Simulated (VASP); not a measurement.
# Al9O in VASP: notebook

Runs on Al9O. Level: PBE. Tasks: single point, relaxation of the atoms.

Program: VASP 6.6.1. These are calculated values, not measurements. Logs are shortened: lines on timing, memory, paths and dates and some standing lists are left out, and cuts for length are marked.

### Step 1. The cell of the first run

The cell holds a slab with vacuum, 10 atoms: a = 2.854 Å, b = 2.854 Å, c = 34.261 Å, α = 90.00°, β = 90.00°, γ = 120.00°.

### Step 2. Single point, PBE

INCAR reads:

```
PREC = Accurate
ENCUT = 520
EDIFF = 1E-7
ISMEAR = 0
SIGMA = 0.1
LREAL = F
LASPH = T
NELM = 100
ALGO = Normal
ISIF = 2
LWAVE = F
LCHARG = F
LDIPOL = T
IDIPOL = 3
DIPOL = 0.5 0.5 0.423
GGA = PE
NBANDS = 28
```

KPOINTS reads:

```
Automatic mesh
0
Gamma
  9 9 1
```

POSCAR reads:

```
Al9O
1.0
    2.8535431555      0.0000000000      0.0000000000
   -1.4267715777      2.4712408634      0.0000000000
    0.0000000000      0.0000000000     34.2605579378
Al O
9 1
Direct
    0.3333333333      0.6666666667      0.1167523310
    0.0000000000      0.0000000000      0.1852090283
    0.6666666667      0.3333333333      0.2536657256
    0.0000000000      0.0000000000      0.3221224229
    0.3333333333      0.6666666667      0.3899858424
    0.0000000000      0.0000000000      0.4578168570
    0.6666666667      0.3333333333      0.5268325032
    0.0000000000      0.0000000000      0.5950901729
    0.3333333333      0.6666666667      0.6643370484
    0.3333333333      0.6666666667      0.7134729312
```

Potentials or basis: VASP PAW PBE potentials, release 64 (Al, O).

The run is started by

```
> cat potpaw_PBE.64/Al/POTCAR potpaw_PBE.64/O/POTCAR > POTCAR
> mpirun -np 1 vasp_std > vasp.out
```

OUTCAR:

```text
PREC = Accurate
   ENCUT = 520
   EDIFF = 1E-7
   ISMEAR = 0
   LREAL = F
   LASPH = T
   NELM = 100
   ISIF = 2
   GGA = PE

 ion  position               nearest neighbor table
   1  0.333  0.667  0.117-   2 2.87   2 2.87   2 2.87
   2  0.000  0.000  0.185-   1 2.87   3 2.87   1 2.87   3 2.87   3 2.87   1 2.87
   3  0.667  0.333  0.254-   2 2.87   4 2.87   2 2.87   4 2.87   2 2.87   4 2.87
   4  0.000  0.000  0.322-   5 2.85   5 2.85   5 2.85   3 2.87   3 2.87   3 2.87
   5  0.333  0.667  0.390-   6 2.85   6 2.85   6 2.85   4 2.85   4 2.85   4 2.85
   6  0.000  0.000  0.458-   5 2.85   5 2.85   5 2.85   7 2.88   7 2.88   7 2.88
   7  0.667  0.333  0.527-   8 2.86   8 2.86   8 2.86   6 2.88   6 2.88   6 2.88
   8  0.000  0.000  0.595-   7 2.86   7 2.86   7 2.86   9 2.89   9 2.89   9 2.89
   9  0.333  0.667  0.664-  10 1.68   8 2.89   8 2.89   8 2.89
  10  0.333  0.667  0.713-   9 1.68

  LATTYP: Found a hexagonal cell.
 ALAT       =     2.8535431555
 C/A-ratio  =    12.0063219902

  Lattice vectors:

 A1 = (   2.8535431555,   0.0000000000,   0.0000000000)
 A2 = (  -1.4267715777,   2.4712408634,   0.0000000000)
 A3 = (   0.0000000000,   0.0000000000,  34.2605579378)

Analysis of symmetry for initial positions (statically):
=====================================================================
 Subroutine PRICEL returns:
 Original cell was already a primitive cell.

 Routine SETGRP: Setting up the symmetry group for a
 hexagonal supercell.

 Subroutine GETGRP returns: Found  6 space group operations
 (whereof  6 operations were pure point group operations)
 out of a pool of 24 trial point group operations.

The static configuration has the point symmetry C_3v.

Analysis of symmetry for dynamics (positions and initial velocities):
=====================================================================
 Subroutine PRICEL returns:
 Original cell was already a primitive cell.

 Routine SETGRP: Setting up the symmetry group for a
 hexagonal supercell.

 Subroutine GETGRP returns: Found  6 space group operations
 (whereof  6 operations were pure point group operations)
 out of a pool of 24 trial point group operations.

The dynamic configuration has the point symmetry C_3v.

 Subroutine INISYM returns: Found  6 space group operations
 (whereof  6 operations are pure point group operations),
[... 109 lines left out ...]
   PSTRESS=    0.0 pullay stress
   NELECT =      33.0000    total number of electrons
   NUPDOWN=      -1.0000    fix difference up-down
   EMIN   =  10.00;   EMAX   =-10.00  energy-range for DOS
   EFERMI =   0.00;   METHOD = LEGACY
   ISMEAR =     0;   SIGMA  =   0.10  broadening in eV -4-tet -1-fermi 0-gaus
   EFERMI_NEDOS =   21; number of points for ismear=-14 and -15
   IALGO  =     38    algorithm
   IMIX   =      4    mixing-type and parameters
     AMIX     =   0.40;   BMIX     =  1.00
     AMIX_MAG =   1.60;   BMIX_MAG =  1.00
  volume/ion in A,a.u.               =      24.16       163.04
  Fermi-wavevector in a.u.,A,eV,Ry     =   0.843105  1.593237  9.671368  0.710825
  Thomas-Fermi vector in A             =   1.957919
   LORBIT       =      0    0 simple, 1 ext, 2 COOP (PROOUT), +10 PAW based schemes
   GGA     = PE    functional components
   LHFCALC =     F    Hartree Fock is set to
   AEXX    =    0.0000 exact exchange contribution
   IVDW    =     0    specifies the selected vdW correction
   LEPSILON=     F    determine dielectric tensor
   LRPA    =     F    only Hartree local field effects (RPA)
 non-spin polarized calculation
 Gauss-broadening in eV      SIGMA  =   0.10
  energy-cutoff  :      520.00
  volume of cell :      241.60
 maximum number of plane-waves:      6547
 NGX is ok and might be reduce to    24
   NGX = 11   NGY = 11   NGZ =127

 number of electron      33.0000002 magnetization

 dipolmoment           0.000000      0.000000      0.223419 electrons x Angstroem

 Free energy of the ion-electron system (eV)
  ---------------------------------------------------
  ext. energy  EPLUGINS =         0.00000000
  ---------------------------------------------------
  free energy    TOTEN  =       -37.98724528 eV

  energy without entropy =      -37.95648377  energy(sigma->0) =      -37.97186452

 E-fermi :   2.3721     XC(G=0):  -7.1147

 val. band max:        2.3173236881   @ k =   0.4444  -0.0000   0.0000
 cond. band min:       2.3768532643   @ k =   0.3333   0.2222   0.0000
 fundamental gap:      0.0595295762
 Fermi energy:         2.3720950453

 k-point     1 :       0.0000    0.0000    0.0000
  band No.  band energies     occupation
      1     -14.5619      2.00000
      2      -8.7023      2.00000
      3      -8.4257      2.00000
      4      -8.0570      2.00000
      5      -7.4694      2.00000
      6      -6.7462      2.00000
[... 361 lines left out ...]
     27       4.1708      0.00000
     28       4.3513      0.00000

------------------------ aborting loop because EDIFF is reached ----------------------------------------

 vacuum level on the upper side and lower side of the slab       (xc-potential included)         2.742        -2.906

  FORCE on cell =-STRESS in cart. coord.  units (eV):
  Direction    XX          YY          ZZ          XY          YZ          ZX
  --------------------------------------------------------------------------------------
  -------------------------------------------------------------------------------------
  Total        0.1902867      0.1902867     -0.0895889      0.0000000      0.0000000     -0.0000000
  in kB        1.2619000      1.2619000     -0.5941154      0.0000000      0.0000000     -0.0000000
  external PRESSURE =       0.6432282 kB  Pullay stress =       0.0000000 kB

 VOLUME and BASIS-vectors are now :
 -----------------------------------------------------------------------------
  energy-cutoff  :      520.00
  volume of cell :      241.60
      direct lattice vectors                 reciprocal lattice vectors
     2.853543156  0.000000000  0.000000000     0.350441520  0.202327506  0.000000000
    -1.426771578  2.471240863  0.000000000     0.000000000  0.404655012  0.000000000
     0.000000000  0.000000000 34.260557938     0.000000000  0.000000000  0.029188083

 POSITION                                       TOTAL-FORCE (eV/Angst)
 -----------------------------------------------------------------------------------
     -0.00000      1.64749      4.00000         0.000000     -0.000000     -0.056830
      0.00000      0.00000      6.34536         0.000000     -0.000000      0.031931
      1.42677      0.82375      8.69073        -0.000000      0.000000     -0.002619
      0.00000      0.00000     11.03609         0.000000     -0.000000     -0.039334
     -0.00000      1.64749     13.36113         0.000000     -0.000000      0.046458
      0.00000      0.00000     15.68506         0.000000     -0.000000      0.155632
      1.42677      0.82375     18.04958         0.000000     -0.000000     -0.249578
      0.00000      0.00000     20.38812         0.000000     -0.000000      0.368409
     -0.00000      1.64749     22.76056        -0.000000     -0.000000     -0.323778
     -0.00000      1.64749     24.44398        -0.000000      0.000000      0.069708
 -----------------------------------------------------------------------------------
    total drift:                                0.000000     -0.000000      0.001173

  FREE ENERGIE OF THE ION-ELECTRON SYSTEM (eV)
  ---------------------------------------------------
  free  energy   TOTEN  =       -37.9872452833 eV

  energy  without entropy=      -37.9564837658  energy(sigma->0) =      -37.97186452

 vacuum level on the upper side and lower side of the slab        12.081         6.341
```

It took 5.5 min on 1 thread of Intel Xeon Platinum 8488C (Sapphire Rapids), shared host; peak memory 0.36 GiB.

What came out:

```
Free energy            : -37.9872 eV
Largest force          : 0.368 eV/Å
Band gap on the k mesh : zero (an odd number of electrons rules out a gap without spin polarisation)
```

Forces on the atoms (eV/Å):
```
Al   0.000  0.000 -0.057
Al   0.000  0.000  0.032
Al   0.000  0.000 -0.003
Al   0.000  0.000 -0.039
Al   0.000  0.000  0.046
Al   0.000  0.000  0.156
Al   0.000  0.000 -0.250
Al   0.000  0.000  0.368
Al   0.000  0.000 -0.324
O    0.000  0.000  0.070
```

Levels at points of the mesh, in eV from the Fermi level:
| k point | band 12 | band 13 | band 14 | band 15 | band 16 | band 17 | band 18 | band 19 |
| --- | --- | --- | --- | --- | --- | --- | --- | --- |
| (0.00, 0.00, 0.00) | -2.56 | -1.44 | -0.11 | 0.38 | 0.38 | 1.39 | 2.88 | 4.02 |

Caveat: an odd number of electrons without spin polarisation forces a metal; a magnetic or distorted state may lie lower.

### Step 3. Single point, PBE

INCAR reads:

```
SYSTEM = Al9O
PREC = Accurate ; ENCUT = 520
EDIFF = 1E-7 ; ISMEAR = 0
SIGMA = 0.1 ; LREAL = .FALSE.
LASPH = .TRUE. ; NELM = 100
ALGO = Normal ; ISIF = 2
LWAVE = .FALSE. ; LCHARG = .FALSE.
LDIPOL = .TRUE. ; IDIPOL = 3
DIPOL = 0.5 0.5 0.420 ; GGA = PE
NBANDS = 28
```

KPOINTS reads:

```
regular mesh
0
G
  9 9 1
  0 0 0
```

POSCAR, as its differences from that of step 2:

```diff
@@ -17,2 +17,2 @@
     0.3333333333      0.6666666667      0.6643370484
-    0.3333333333      0.6666666667      0.7134729312
+    0.6666666667      1.3333333333      0.6855719654
```

Potentials or basis: VASP PAW PBE potentials, release 64 (Al, O).

The run is started by

```
> cat potpaw_PBE.64/Al/POTCAR potpaw_PBE.64/O/POTCAR > POTCAR
> mpirun -np 1 vasp_std > vasp.out
```

OUTCAR:

```text
SYSTEM = Al9O
   PREC = Accurate
   ENCUT = 520
   EDIFF = 1E-7
   ISMEAR = 0
   LREAL = .FALSE.
   LASPH = .TRUE.
   NELM = 100
   ISIF = 2
   GGA = PE

 ion  position               nearest neighbor table
   1  0.333  0.667  0.117-   2 2.87   2 2.87   2 2.87
   2  0.000  0.000  0.185-   1 2.87   3 2.87   1 2.87   3 2.87   3 2.87   1 2.87
   3  0.667  0.333  0.254-   2 2.87   4 2.87   2 2.87   4 2.87   2 2.87   4 2.87
   4  0.000  0.000  0.322-   5 2.85   5 2.85   5 2.85   3 2.87   3 2.87   3 2.87
   5  0.333  0.667  0.390-   6 2.85   6 2.85   6 2.85   4 2.85   4 2.85   4 2.85
[... 587 lines left out ...]
  external PRESSURE =       6.0826121 kB  Pullay stress =       0.0000000 kB

 VOLUME and BASIS-vectors are now :
 -----------------------------------------------------------------------------
  energy-cutoff  :      520.00
  volume of cell :      241.60
      direct lattice vectors                 reciprocal lattice vectors
     2.853543156  0.000000000  0.000000000     0.350441520  0.202327506  0.000000000
    -1.426771578  2.471240863  0.000000000     0.000000000  0.404655012  0.000000000
     0.000000000  0.000000000 34.260557938     0.000000000  0.000000000  0.029188083

 POSITION                                       TOTAL-FORCE (eV/Angst)
 -----------------------------------------------------------------------------------
     -0.00000      1.64749      4.00000         0.000000      0.000000     -0.080503
      0.00000      0.00000      6.34536         0.000000     -0.000000      0.040395
      1.42677      0.82375      8.69073        -0.000000     -0.000000     -0.047172
      0.00000      0.00000     11.03609        -0.000000      0.000000      0.026613
     -0.00000      1.64749     13.36113         0.000000      0.000000      0.016002
      0.00000      0.00000     15.68506         0.000000      0.000000      0.108763
      1.42677      0.82375     18.04958        -0.000000      0.000000     -0.091120
      0.00000      0.00000     20.38812         0.000000      0.000000     -0.055778
     -0.00000      1.64749     22.76056        -0.000000      0.000000      0.097878
      1.42677      0.82375     23.48808         0.000000      0.000000     -0.015077
 -----------------------------------------------------------------------------------
    total drift:                               -0.000000      0.000000      0.000373

  FREE ENERGIE OF THE ION-ELECTRON SYSTEM (eV)
  ---------------------------------------------------
  free  energy   TOTEN  =       -42.4969168346 eV

  energy  without entropy=      -42.4701726734  energy(sigma->0) =      -42.48354475

 vacuum level on the upper side and lower side of the slab         8.316         7.362
```

OSZICAR:

```text
N       E                     dE             d eps       ncg     rms          rms(c)
DAV:   1     0.111322754719E+03    0.11132E+03   -0.11329E+04   680   0.899E+02
DAV:   2    -0.293275082301E+02   -0.14065E+03   -0.13184E+03   888   0.164E+02
DAV:   3    -0.443066262274E+02   -0.14979E+02   -0.14715E+02   880   0.510E+01
[... 33 lines left out ...]
DAV:  37    -0.424969146479E+02   -0.70470E-06   -0.24053E-07   664   0.199E-03    0.118E-03
DAV:  38    -0.424969161913E+02   -0.15434E-05   -0.11071E-07   552   0.204E-03    0.614E-04
DAV:  39    -0.424969166213E+02   -0.43003E-06   -0.13872E-07   604   0.187E-03    0.249E-04
DAV:  40    -0.424969167357E+02   -0.11435E-06   -0.49021E-08   484   0.106E-03    0.127E-04
DAV:  41    -0.424969168346E+02   -0.98904E-07   -0.15220E-08   488   0.646E-04
   1 F= -.42496917E+02 E0= -.42483545E+02  d E =-.267442E-01
```

Wall time 5.8 min (1 thread of Intel Xeon Platinum 8488C (Sapphire Rapids), shared host); peak memory 0.38 GiB.

Results:

- Free energy: -42.4969 eV
- Largest force: 0.109 eV/Å
- Band gap on the k mesh: zero (an odd number of electrons rules out a gap without spin polarisation)

Forces in eV/Å, atoms in the order of the input:
```
Al   0.000  0.000 -0.081
Al   0.000  0.000  0.040
Al   0.000  0.000 -0.047
Al   0.000  0.000  0.027
Al   0.000  0.000  0.016
Al   0.000  0.000  0.109
Al   0.000  0.000 -0.091
Al   0.000  0.000 -0.056
Al   0.000  0.000  0.098
O    0.000  0.000 -0.015
```

Levels at points of the mesh, in eV from the Fermi level:
| k point | band 13 | band 14 | band 15 | band 16 | band 17 | band 18 |
| --- | --- | --- | --- | --- | --- | --- |
| (0.00, 0.00, 0.00) | -4.06 | -2.65 | -1.17 | 0.40 | 1.94 | 3.25 |

Caveat: an odd number of electrons without spin polarisation forces a metal; a magnetic or distorted state may lie lower.

[end of part 1 of 2]

The «fundamental gap» in VASP's log is the distance between the sampled levels on either side of the Fermi energy, which even a metal has on a finite mesh.
